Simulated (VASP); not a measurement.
# GW-BSE spectrum of Bi2Se3, part 3 of 3

Wanted: the lowest vertical excitons of Bi2Se3 and its absorption. The cell has space group R-3m, a computed entry that need not be the common form of this compound. The start is a computed cell from the Materials Project.

VASP 6.6.1, plane waves and PAW; the level of theory is named at each step.

So far, quasiparticle gap on the mesh (eV): step 4 (G0W0) 1.40.

### 6. Without the electron-hole attraction

This step: BSE on G0W0 on PBE, without the electron-hole attraction; plane waves and PAW (Bi_d_GW, Se_GW) (VASP 6.6.1).

LADDER = .FALSE. removes the attraction and keeps the local fields, which shows what the attraction does.

File INCAR:

```
SYSTEM = Bi2Se3
PREC = Accurate
ENCUT = 300
ISMEAR = 0
SIGMA = 0.01
LREAL = .FALSE.
GGA = PE
NBANDS = 352
ALGO = BSE
NBANDSO = 5
NBANDSV = 4
OMEGAMAX = 25
NEDOS = 1000
CSHIFT = 0.1
PRECFOCK = Fast
LWAVE = .FALSE.
LCHARG = .FALSE.
ENCUTGW = 100
ANTIRES = 0
LADDER = .FALSE.
```

File POSCAR:

```
Bi2Se3
1.0
    2.0956832629      1.2099432960      9.9762290674
   -2.0956832629      1.2099432960      9.9762290674
    0.0000000000     -2.4198865920      9.9762290674
Bi Se
2 3
Direct
    0.3984350000      0.3984350000      0.3984350000
    0.6015650000      0.6015650000      0.6015650000
    0.0000000000      0.0000000000      0.0000000000
    0.2157150000      0.2157150000      0.2157150000
    0.7842850000      0.7842850000      0.7842850000
```

File KPOINTS:

```
Automatic mesh
0
Gamma
4 4 4
0 0 0
```

The projector-augmented-wave data sets are Bi_d_GW and Se_GW (PBE family, release 64).

On the command line:

```bash
> mpirun -np 8 vasp_std
```

The log of the run:

```text
[banner, memory and clock lines left out]
 LDA part: xc-table for (Slater+PW92), standard interpolation
 found WAVECAR, reading the header
 POSCAR, INCAR and KPOINTS ok, starting setup
 FFT: planning ... GRIDC
 FFT: planning ... GRID_SOFT
 FFT: planning ... GRID
 reading WAVECAR
 the WAVECAR file was read successfully
 initial charge from wavefunction
 available memory per node:     80.95 GB, setting MAXMEM to     82891

 Doing            0  frequencies on each core in blocks of            0
 parallelization over k-points
 Using distributed matrix
 Using distributed eigensolver
 allocating two-electron 4 orbital integral table    5    4    5    4
 BSE setting up matrix
 available memory per node:     80.82 GB, setting MAXMEM to     82762
 Calculate matrix elements of the BSE Hamiltonian:
 Workload is divided into blocks of two-electron 4 orbital integrals computed in
  parallel.
 Each block/integral has dimensions  of (   5,   4,   5,   4) orbitals
 Total number of blocks/integrals:                 2080
 Number of spins:                                     1
 Number of kpoints:                                  64
 Spin channel:                                        1
  Number of blocks of unoccupied bands:               1
  Number of blocks of occupied bands:                 1
 Number of rows/columns of blocks:                   64

                                                        Time (sec)
               Integrals                 Ranks       Real         CPU
  [         1 -        512/      2080]     8         5.78        0.00
  [       513 -       1024/      2080]     8        11.36        0.00
  [      1025 -       1536/      2080]     8        16.27        0.00
  [      1537 -       2048/      2080]     8        20.52        0.00
  [      2049 -       2080/      2080]     8        20.93        0.00

[... 7 parts as in an earlier step ...]
```

It took 29 s on 8 MPI ranks of AMD EPYC 7R43, shared host; peak memory 2.2 GiB.

OUTCAR, selected parts (step 6):

```text
   NELECT =      52.0000    total number of electrons

 E-fermi :   2.6452

[... 8 parts as in an earlier step ...]

[... 2 further parts left out ...]
```

This step gave:

```yaml
lowest_excitation: 1.405 eV
```

The imaginary dielectric function has structure finer than the step of the table below, so its rows give means over 1 eV, whole bins alone (the curve runs from 0 to 25 eV). Peaks (eV: height): xx 2.8: 20.1, 3.3: 24.0, 3.8: 34.9, 4.2: 34.9; zz 10.3: 109.

From 5 filled and 4 empty bands alone, without any pair above OMEGAMAX = 25 eV, so strength is missing wherever others contribute; lines are broadened by CSHIFT, which also makes the tail under the first line. Imaginary dielectric function against photon energy; means over each step:

| photon energy (eV) | xx | zz |
| --- | --- | --- |
| 1 | 0.235 | 1.79 |
| 2 | 2.41 | 2.90 |
| 3 | 16.8 | 5.05 |
| 4 | 27.9 | 8.21 |
| 5 | 12.5 | 6.69 |
| 6 | 5.03 | 4.29 |
| 7 | 1.87 | 2.76 |
| 8 | 0.448 | 2.26 |
| 9 | 0.137 | 1.02 |
| 10 | 0.0617 | 28.5 |
| 11 | 0.0407 | 3.65 |
| 12 | 0.0289 | 0.414 |
| 13 | 0.0215 | 0.163 |
| 14 | 0.0164 | 0.0883 |
| 15 | 0.0129 | 0.0556 |
| 16 | 0.0104 | 0.0382 |
| 17 | 0.00847 | 0.0278 |
| 18 | 0.00701 | 0.0211 |
| 19 | 0.00589 | 0.0165 |
| 20 | 0.00497 | 0.0133 |
| 21 | 0.00426 | 0.0108 |
| 22 | 0.00367 | 0.00900 |
| 23 | 0.00319 | 0.00759 |

The lowest excitation lies at 1.405 eV, +162 meV against the Tamm-Dancoff singlet. Peak heights aren't converged with the mesh, least of all at the onset.

### 7. Independent quasiparticles

This step: BSE on G0W0 on PBE, independent quasiparticles; plane waves and PAW (Bi_d_GW, Se_GW) (VASP 6.6.1).

With LADDER and LHARTREE off the pairs don't interact at all, so the lowest line must equal the direct gap.

Edit INCAR of step 6 so:

```diff
@@ -20 +20,2 @@
 LADDER = .FALSE.
+LHARTREE = .FALSE.
```

POSCAR is that of step 6.

KPOINTS is that of step 6.

On the command line:

```bash
> mpirun -np 8 vasp_std
```

The log of the run:

```text
[banner, memory and clock lines left out]
 LDA part: xc-table for (Slater+PW92), standard interpolation
 found WAVECAR, reading the header
 POSCAR, INCAR and KPOINTS ok, starting setup
 FFT: planning ... GRIDC
 FFT: planning ... GRID_SOFT
 FFT: planning ... GRID
 reading WAVECAR
 the WAVECAR file was read successfully
 initial charge from wavefunction
 available memory per node:     83.84 GB, setting MAXMEM to     85855

 Doing            0  frequencies on each core in blocks of            0
 parallelization over k-points
 Using distributed matrix
 Using distributed eigensolver
 allocating two-electron 4 orbital integral table    5    4    5    4
 BSE setting up matrix
 available memory per node:     83.70 GB, setting MAXMEM to     85705
 Calculate matrix elements of the BSE Hamiltonian:
 Workload is divided into blocks of two-electron 4 orbital integrals computed in
  parallel.
 Each block/integral has dimensions  of (   5,   4,   5,   4) orbitals
 Total number of blocks/integrals:                 2080
 Number of spins:                                     1
 Number of kpoints:                                  64
 Spin channel:                                        1
  Number of blocks of unoccupied bands:               1
  Number of blocks of occupied bands:                 1
 Number of rows/columns of blocks:                   64

                                                        Time (sec)
               Integrals                 Ranks       Real         CPU
  [         1 -        512/      2080]     8         0.47        0.00
  [       513 -       1024/      2080]     8         0.94        0.00
  [      1025 -       1536/      2080]     8         1.43        0.00
  [      1537 -       2048/      2080]     8         1.90        0.00
  [      2049 -       2080/      2080]     8         1.96        0.00

[... 7 parts as in an earlier step ...]
```

Run time: 8.4 s. Hardware: 8 MPI ranks; peak memory 2.2 GiB; 61 s of CPU time.

Parts of OUTCAR (step 7):

```text
   NELECT =      52.0000    total number of electrons

 E-fermi :   2.6452

[... 8 parts as in an earlier step ...]

[... 2 further parts left out ...]
```

This step gave:

```
lowest excitation : 1.397 eV
```

The imaginary dielectric function has structure finer than the step of the table below, so its rows give means over 1 eV, whole bins alone (the curve runs from 0 to 25 eV). Peaks (eV: height): xx 2.8: 22.7, 3.7: 41.0, 4.1: 35.8; zz 1.4: 9.20, 2.4: 15.2, 2.8: 16.1, 3.8: 27.7, 4.1: 42.4.

From 5 filled and 4 empty bands alone, without any pair above OMEGAMAX = 25 eV, so strength is missing wherever others contribute; lines are broadened by CSHIFT, which also makes the tail under the first line. Imaginary dielectric function against photon energy; means over each step:

| photon energy (eV) | xx | zz |
| --- | --- | --- |
| 1 | 0.259 | 2.31 |
| 2 | 2.77 | 4.87 |
| 3 | 18.9 | 10.2 |
| 4 | 30.1 | 26.8 |
| 5 | 10.2 | 18.7 |
| 6 | 3.26 | 3.45 |
| 7 | 1.38 | 0.704 |
| 8 | 0.320 | 0.302 |
| 9 | 0.111 | 0.0957 |
| 10 | 0.0553 | 0.0572 |
| 11 | 0.0372 | 0.0388 |
| 12 | 0.0267 | 0.0278 |
| 13 | 0.0200 | 0.0208 |
| 14 | 0.0154 | 0.0160 |
| 15 | 0.0121 | 0.0126 |
| 16 | 0.00978 | 0.0101 |
| 17 | 0.00798 | 0.00829 |
| 18 | 0.00663 | 0.00688 |
| 19 | 0.00557 | 0.00576 |
| 20 | 0.00472 | 0.00488 |
| 21 | 0.00404 | 0.00418 |

The lowest excitation lies at 1.397 eV, +154 meV against the Tamm-Dancoff singlet. Peak heights aren't converged with the mesh, least of all at the onset.

### 8. Summary

This step: BSE on G0W0 on PBE; plane waves and PAW (VASP 6.6.1).

This step runs nothing: it gathers the runs above.

Cost is wall time times ranks on a shared host, for this step alone, without the steps before it. Excitations by level:

| level | first excitation (eV) | cost (core minutes) |
| --- | --- | --- |
| BSE, Tamm-Dancoff | 1.242 | 4.13 |
| without the electron-hole attraction | 1.405 | 3.87 |
| independent quasiparticles | 1.397 | 1.12 |

### 9. What came out

| Quantity | Value |
| --- | --- |
| BSE, Tamm-Dancoff | lowest vertical excitation 1.242 eV; direct gap 1.397 eV |
| without the electron-hole attraction | lowest vertical excitation 1.405 eV; direct gap 1.397 eV |
| independent quasiparticles | lowest vertical excitation 1.397 eV; direct gap 1.397 eV |

The Bethe-Salpeter equation puts the lowest vertical singlet excitation at 1.242 eV, 0.15 eV below the direct gap of 1.397 eV; the states within 10 meV of it carry 15 % of the strength of the strongest such group among the lowest 40 states. The attraction moves the centre of weight of eps2 xx over the computed range by -0.82 eV against the run without the attraction, a shift that holds the same mesh error. The binding energy was not obtained: in a well-screened crystal the exciton spreads over many cells, and on this mesh its distance from the gap is set by the mesh and is far too large. On such a mesh the heights of single peaks aren't converged either. Bands, response cutoff and mesh of the GW step weren't tested in this session. Only the bands set by NBANDSO and NBANDSV form pairs, and any pair above OMEGAMAX = 25 eV is dropped, so the spectrum is that of this window; the window can cut degenerate bands, and the ratio of directions in the curves is that of the window, not of the crystal. VASP warned in the GW step that its automatic frequency mesh may not suit quasiparticle energies. Spin-orbit coupling is left out; with Bi and Se in the cell it can split or shift band edges, by an amount that depends on which atoms form them and isn't tested here, and in small-gap compounds of such heavy atoms it can invert the bands. Not tabulated here, as repeats of values shown or as unfit to read for their mesh, reference level or band range: eps2 curves (empty bands); eps1 curves and static values (BSE, empty bands, independent quasiparticles, without the electron-hole attraction); exciton binding energies (BSE); line lists of runs without attraction (independent quasiparticles, without the electron-hole attraction).

Computed beside measured:

| quantity | measured | PBE | G0W0 on PBE |
| --- | --- | --- | --- |
| band gap (least gap) (eV) | 0.35 | 0.44 (+0.09 eV) | 1.40 (+1.05 eV) |

Measured values from arxiv:1602.05854 (2016).

How well it matches: For the band gap, of the levels listed nearest comes PBE (+0.09 eV) and farthest G0W0 on PBE (+1.05 eV). Spin-orbit coupling, where left out, can change the gap with such heavy elements. Zero-point and thermal motion shift the measured gap. No cell relaxation is part of this session.

### A fault in the set-up: too few frequencies

The run discussed here is from an earlier part, so its input isn't shown above.

Before these numbers are used, one warning in the log of the G0W0 run needs an answer:

```text
 -----------------------------------------------------------------------------
|                                                                             |
|           W    W    AA    RRRRR   N    N  II  N    N   GGGG   !!!           |
|           W    W   A  A   R    R  NN   N  II  NN   N  G    G  !!!           |
|           W    W  A    A  R    R  N N  N  II  N N  N  G       !!!           |
|           W WW W  AAAAAA  RRRRR   N  N N  II  N  N N  G  GGG   !            |
|           WW  WW  A    A  R   R   N   NN  II  N   NN  G    G                |
|           W    W  A    A  R    R  N    N  II  N    N   GGGG   !!!           |
|                                                                             |
|     Automatic setting of frequency mesh for GW failed. Frequency mesh       |
|     properly not suitable for determining QP energies. Consider             |
|     increasing number of kpoints.                                           |
|                                                                             |
 -----------------------------------------------------------------------------
```

The input set NOMEGA = 48 and nothing else about the grid, which reaches 267 eV with a spacing of 2.09 eV near 10 eV. Its first step, 2.16 eV, is too large beside a starting gap of 0.44 eV. The warning suggests more k points, but the grid itself can be refined on the same mesh. Unless CSHIFT is set, fewer frequencies also mean a wider broadening of the response, and a wide broadening shifts the quasiparticle levels.

The cure is more frequencies, with the end of the grid's dense part (OMEGAMAX) set by hand. CSHIFT is fixed as well, or the broadening would change with every grid. After a fresh ground state and empty bands, the GW step runs with these changes:

```diff
-NOMEGA = 48
+NOMEGA = 384
+MAXMEM = 1400
+OMEGAMAX = 30
+CSHIFT = 0.2
```

MAXMEM only caps each rank's memory. Started by `mpirun -np 32 vasp_std`, it gives these band edges in OUTCAR:

```text
 k-point   1 :       0.0000    0.0000    0.0000
  band No.  KS-energies  QP-energies   sigma(KS)   V_xc(KS)     V^pw_x(r,r')   Z            occupation Imag(sigma)
    ...
     26       2.4696       2.2525     -12.3959     -12.0994     -13.1374       0.7323       2.0000       0.0293
     27       2.9054       2.9731     -10.1357     -10.2241      -7.2614       0.7645       0.0000      -0.0343
```

One finer run alone wouldn't show convergence, so it is part of a series:

| run | NOMEGA | OMEGAMAX (eV) | CSHIFT (eV) | spacing near 10 eV (eV) | grid warning | gap (eV) | wall time |
| --- | --- | --- | --- | --- | --- | --- | --- |
| first run | 48 | default | default | 2.09 | yes | 1.397 | 41 min |
| the same again | 48 | default | default | 2.09 | yes | 1.397 | 8.7 min |
| test | 192 | 30 | 0.4 | 0.16 | no | 0.738 | 9.9 min |
| test | 192 | 30 | 0.2 | 0.16 | no | 0.721 | 11 min |
| rerun | 384 | 30 | 0.2 | 0.15 | no | 0.721 | 16 min |

Doubling the grid from 192 to 384 points moves the gap by under 1 meV, and the warning is gone. By the logs the larger grid is hardly any finer near 10 eV, so it doesn't test the spacing there. Halving the broadening from 0.4 to 0.2 eV moves it by 17 meV. Apart from that spacing, that leaves about 0.02 eV of doubt from the frequency integration. The first run was on 8 MPI ranks of AMD EPYC 7R43 (Zen 3), shared host. The new runs used another build of VASP 6.6.1, on 32 MPI ranks of AMD EPYC (Zen 5) in a virtual machine, shared host.

The Bethe-Salpeter steps read the quasiparticle levels and the screening, so they were run again on the new ones:

| step | lowest excitation, first (eV) | rerun (eV) | below the direct gap, first (eV) | below it, rerun (eV) | wall time |
| --- | --- | --- | --- | --- | --- |
| BSE, Tamm-Dancoff | 1.242 | 0.674 | 0.154 | 0.046 | 31 s → 15 s |
| without the electron-hole attraction | 1.405 | 0.729 | -0.008 | -0.008 | 29 s → 11 s |
| independent quasiparticles | 1.397 | 0.721 | 0.000 | 0.000 | 8.4 s → 5 s |

The quasiparticle gap on this mesh is 0.72 eV, not 1.40 eV: the first grid put it 0.68 eV (94 %) too high. The GW correction to the starting gap is +0.28 eV in place of +0.96 eV. Any other number above that rests on the quasiparticle levels is still that of the coarse grid. The reruns keep the bands, response cutoff and k mesh of the first, so they say nothing about convergence in those.

[Lines on the potential files, build, host, timing and source positions are cut from VASP's logs without a mark.]

[Logs are printed without paths, hosts, clocks, repeated set-up lines and the standing remarks that a program may print on its own settings, such as how far it seeks lower states.]

[Hosts, paths, dates, database ids (printed as entryN), source tags and the programs' standing remarks are cut or masked in the printed files.]

[Pressures printed for these runs are not shown converged in the cutoff: they can be off by several GPa and have the wrong sign.]

[In band tables of VASP the shares of atoms and orbitals are scaled to a sum of 1 inside the atoms' spheres.]
